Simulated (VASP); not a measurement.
Runs of VASP 6.6.1 on Ti. The structure is that of space group P6_3/mmc (No. 194), or close to it. The cells are those of the table. 

```csv
spin,cell,k mesh,smearing,gap on the mesh (eV),pressure (GPa)
"non-collinear, zero start, SOC","a = 2.939, b = 2.939, c = 4.656 Å, angles 90.0, 90.0, 120.0°, 2 atoms",12 × 12 × 7,fermi-dirac 0.1 eV,-,-0.3
off,"a = 2.939, b = 2.939, c = 4.656 Å, angles 90.0, 90.0, 120.0°, 2 atoms",12 × 12 × 7,fermi-dirac 0.6 eV,none,7.9
off,"a = 2.939, b = 2.939, c = 4.656 Å, angles 90.0, 90.0, 120.0°, 2 atoms",12 × 12 × 7,methfessel-paxton 0.03 eV,none,-0.4
off,"a = 2.816, b = 2.816, c = 4.462 Å, angles 90.0, 90.0, 120.0°, 2 atoms",20 × 20 × 11,fermi-dirac 0.1 eV,none,17.2
off,"a = 2.939, b = 2.939, c = 4.656 Å, angles 90.0, 90.0, 120.0°, 2 atoms",12 × 12 × 7,gaussian 0.2 eV,none,-0.3
off,"a = 2.939, b = 2.939, c = 4.656 Å, angles 90.0, 90.0, 120.0°, 2 atoms",2 × 2 × 1,fermi-dirac 0.1 eV,none,-6.4
off,"a = 2.939, b = 2.939, c = 4.656 Å, angles 90.0, 90.0, 120.0°, 2 atoms",12 × 12 × 7,gaussian 0.6 eV,none,(a)
off,"a = 2.939, b = 2.939, c = 4.656 Å, angles 90.0, 90.0, 120.0°, 2 atoms",12 × 12 × 7,fermi-dirac 1 eV,none,17.2
```

Alike in all rows: task single point; level PBE; potentials or basis VASP PAW PBE potentials, release 64 (Ti_sv); cutoff (eV) 520.

Q: Fill in the values left out.

A: (a) 0.9.

Caveats: some runs use coarse meshes.

A gap of «none» marks levels without a gap at the run's occupations.

Wall-clock times with 2 atoms in the input: PBE single point (7 runs), 5.7 s to 7.5 min each; PBE single point with spin-orbit coupling, 4.2 min. They ran on one MPI rank of various AMD EPYC and Intel Xeon processors. Launch command of the longest: `mpirun -np 1 vasp_std > vasp.out`. This isn't a like-for-like benchmark. The hosts were shared with other jobs.

Follow-up:

There is a warning in the output of one of the VASP runs behind these results (Ti, PBE, 12×12×7 mesh):

```
Your highest band is occupied at some k-points! Unless you are
performing a calculation for an insulator or semiconductor, without
unoccupied bands, you have included TOO FEW BANDS!! Please increase
the parameter NBANDS in file INCAR to ensure that the highest band
is unoccupied at all k-points. It is always recommended to include
a few unoccupied bands to accelerate the convergence of
molecular-dynamics runs (even for insulators or semiconductors),
since the presence of unoccupied bands improves wavefunction
prediction and helps to suppress 'band-crossings'.
```

With 19 bands the highest one wasn't always empty. A run without an empty band can't tell whether further states should be occupied, and if they should, its results are off.

The run was repeated with this line in the INCAR, all else as before:

```
NBANDS = 27
```

The warning no longer appears.

|  | first run | second run |
| --- | --- | --- |
| energy per atom, σ → 0 (eV) | -8.0475 | -8.0369 |
| pressure (GPa) | 17.15 | 17.45 |

With the change the energy per atom rises by 0.0106 eV and the pressure rises by 0.30 GPa. As far as this setting goes, the second run's values are the better ones. The other settings and the input cell are as before, and weren't tested.

Both runs used VASP 6.6.1, the later one in a build with local bug fixes that don't change this comparison. The second took 32 s on one core of an Intel Xeon 6975P-C, on a shared host.
